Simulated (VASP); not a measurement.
## YHfF3: relaxation of cell and atoms with PBE

The system is YHfF3.

```xyz
5
Lattice="4.0382 0.0000 0.0000 0.0000 4.0382 0.0000 0.0000 0.0000 4.0382" Properties=species:S:1:pos:R:3 pbc="T T T"
Y     2.0191    2.0191    2.0191
Hf    0.0000    0.0000    0.0000
F     2.0191    0.0000    0.0000
F     0.0000    2.0191    0.0000
F     0.0000    0.0000    2.0191
```

```yaml
Program: VASP 6.6.1
Task: relaxation of cell and atoms
Functional: PBE
Potentials_or_basis: VASP PAW PBE potentials, release 64 (Y_sv, Hf_pv, F)
Cutoff: 600 eV
k_mesh: 4 × 4 × 4
Occupations: gaussian, width 0.1 eV
Spin: no spin polarisation
Dipole_correction: no
Further_INCAR_settings: ALGO = Normal; EDIFF = 1e-06; IBRION = 2; EDIFFG = -0.04; NSW = 90; ISIF = 3
```

```yaml
Relaxed_volume: 17.09 Å³/atom
Relaxed_cell: a = 4.404 Å, b = 4.404 Å, c = 4.404 Å, α = 90.00°, β = 90.00°, γ = 90.00°
Space_group_after_relaxing_to_0.05_Å: Pm-3m (No. 221)
Energy_gained_by_relaxing: 311.4 meV/atom
Ionic_steps: 4
Pressure_after_relaxing: 0.0 GPa
```

Step by step:
| step | energy change (eV) | largest force (eV/Å) | pressure (GPa) | volume (Å³) |
| --- | --- | --- | --- | --- |
| 1 | 0.0000 | 0.0000 | 32.92 | 65.85 |
| 2 | -1.3350 | 0.0000 | -6.93 | 95.16 |
| 3 | -1.5556 | 0.0000 | 0.65 | 84.66 |
| 4 | -1.5572 | 0.0000 | 0.00 | 85.43 |

Final structure:
```
Y Hf F
1.0
     4.40424    0.00000    0.00000
     0.00000    4.40424    0.00000
     0.00000    0.00000    4.40424
Y Hf F
1 1 3
Cartesian
  2.2021 2.2021 2.2021
  0.0000 0.0000 0.0000
  2.2021 0.0000 0.0000
  0.0000 2.2021 0.0000
  0.0000 0.0000 2.2021
```

Levels at points of the mesh, in eV from the Fermi level:
| k point | band 18 | band 19 | band 20 | band 21 | band 22 | band 23 |
| --- | --- | --- | --- | --- | --- | --- |
| (0.00, 0.00, 0.00) | -7.93 | -7.93 | -2.88 | -0.74 | -0.74 | -0.74 |
| (0.50, 0.00, 0.00) | -7.99 | -7.99 | -0.65 | -0.16 | -0.05 | 0.25 |
| (0.50, 0.50, 0.00) | -8.21 | -7.54 | -0.15 | 0.14 | 0.14 | 0.25 |
| (0.50, 0.50, 0.50) | -7.52 | -7.52 | 0.06 | 0.06 | 0.06 | 1.29 |

Wall time 44 s on 1 thread of Intel(R) Xeon(R) 6975P-C (Granite Rapids), with other jobs on the host, peak memory 0.2 GiB.

Caveat: the k points lie up to 0.36 Å⁻¹ apart in the final cell; the volume moved by over 15 % at a fixed basis, so the end points are rough; the bands computed are all filled at some k points, so no gap is given; spin-orbit coupling is left out, which moves the levels of the heavy elements.

Checking the settings:

The output of the VASP run above holds a warning:

```
Your highest band is occupied at some k-points! Unless you are
performing a calculation for an insulator or semiconductor, without
unoccupied bands, you have included TOO FEW BANDS!! Please increase
the parameter NBANDS in file INCAR to ensure that the highest band
is unoccupied at all k-points. It is always recommended to include
a few unoccupied bands to accelerate the convergence of
molecular-dynamics runs (even for insulators or semiconductors),
since the presence of unoccupied bands improves wavefunction
prediction and helps to suppress 'band-crossings'.
```

With 25 bands the highest one wasn't always empty. A run without an empty band can't tell whether further states should be occupied, and if they should, its results are off.

The run was repeated with this line in the INCAR, and nothing else changed:

```
NBANDS = 35
```

The warning no longer appears.

|  | first run | second run |
| --- | --- | --- |
| relaxed volume per atom (Å³) | 17.09 | 17.09 |
| relaxed length of the first cell vector (Å) | 4.404 | 4.404 |

Here the values hardly move, which could only be known by checking.

Both runs used VASP 6.6.1, the later one in a build with local bug fixes. The second took 53 s on one core of an Intel Xeon 6975P-C, on a shared host.

The run was started with:

```sh
cat potpaw_PBE.64/Y_sv/POTCAR potpaw_PBE.64/Hf_pv/POTCAR potpaw_PBE.64/F/POTCAR > POTCAR
mpirun -np 1 vasp_std > vasp.out
```
